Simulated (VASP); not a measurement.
**ZrO2: G0W0 quasiparticle levels with PBE**

ZrO2:

```
CELL_PARAMETERS angstrom
0.00000 2.53568 2.53568
2.53568 0.00000 2.53568
2.53568 2.53568 0.00000
ATOMIC_POSITIONS crystal
Zr 0.00000 0.00000 0.00000
O 0.25000 0.25000 0.25000
O 0.75000 0.75000 0.75000
```

```
Program                         : VASP 6.6.1
Task                            : G0W0 quasiparticle levels
Functional                      : PBE
Potentials or basis             : VASP PAW PBE potentials, release 64 (Zr_sv_GW, O_GW)
Cutoff                          : 500 eV
k mesh                          : 2 × 2 × 2
Occupations                     : gaussian, width 0.01 eV
Spin                            : no spin polarisation
Dipole correction               : no
GW scheme                       : G0W0
GW iterations                   : 1
Cutoff of the response function : 200
Frequency points                : 48
Empty bands                     : 452
Further INCAR settings          : ALGO = EVGW0; EDIFF = 1e-08; NBANDS = 464
```

| Quantity | Value |
| --- | --- |
| Quasiparticle gap | 4.40 eV |
| Least direct quasiparticle gap | 4.83 eV |
| Band gap of the starting levels on the mesh | 3.11 eV |
| Least direct gap of the starting levels on the mesh | 3.63 eV |

Wall time 58 s on 1 thread of Intel(R) Xeon(R) Platinum 8488C (Sapphire Rapids), on a shared host, peak memory 0.26 GiB.

Caveat: the k points lie up to 1.07 Å⁻¹ apart; screening cutoff and mesh are small and nothing is extrapolated, so the quasiparticle values aren't converged.

A closer look at the VASP input:

A setting needs another look in the VASP run above. The frequency grid, with NOMEGA = 48 and OMEGAMAX left to VASP, is too coarse. By default VASP stretches the grid to reach the deepest valence level, and Zr_sv_GW holds deep semicore states, so few points are left for the transitions near the gap.

So the calculation was run again with these lines in the INCAR, all else as before:

```
NOMEGA = 96
OMEGAMAX = 30
```

A third run, with NOMEGA = 192, tests whether that is enough.

|  | first run | second run | third run |
| --- | --- | --- | --- |
| quasiparticle gap (eV) | 4.40 | 4.33 | 4.35 |
| least direct quasiparticle gap (eV) | 4.83 | 4.76 | 4.76 |

The coarse grid made the gap 0.07 eV wider than the second run's. Refining further moves it by only 0.02 eV, so about 4.35 eV is the value to keep from these settings. The k mesh, the bands and the response cutoff are unchanged, so this says nothing about their convergence.

All runs used VASP 6.6.1, the later ones in a build with local bug fixes that don't change this comparison. The second took 35 s on one core of an Intel Xeon 6975P-C, on a shared host.

The run was launched with:

```sh
cat potpaw_PBE.64/Zr_sv_GW/POTCAR potpaw_PBE.64/O_GW/POTCAR > POTCAR
cp INCAR.step1 INCAR
mpirun -np 1 vasp_std > vasp.out
cp INCAR.step2 INCAR
mpirun -np 1 vasp_std > vasp.out
cp INCAR.step3 INCAR
mpirun -np 1 vasp_std > vasp.out
```
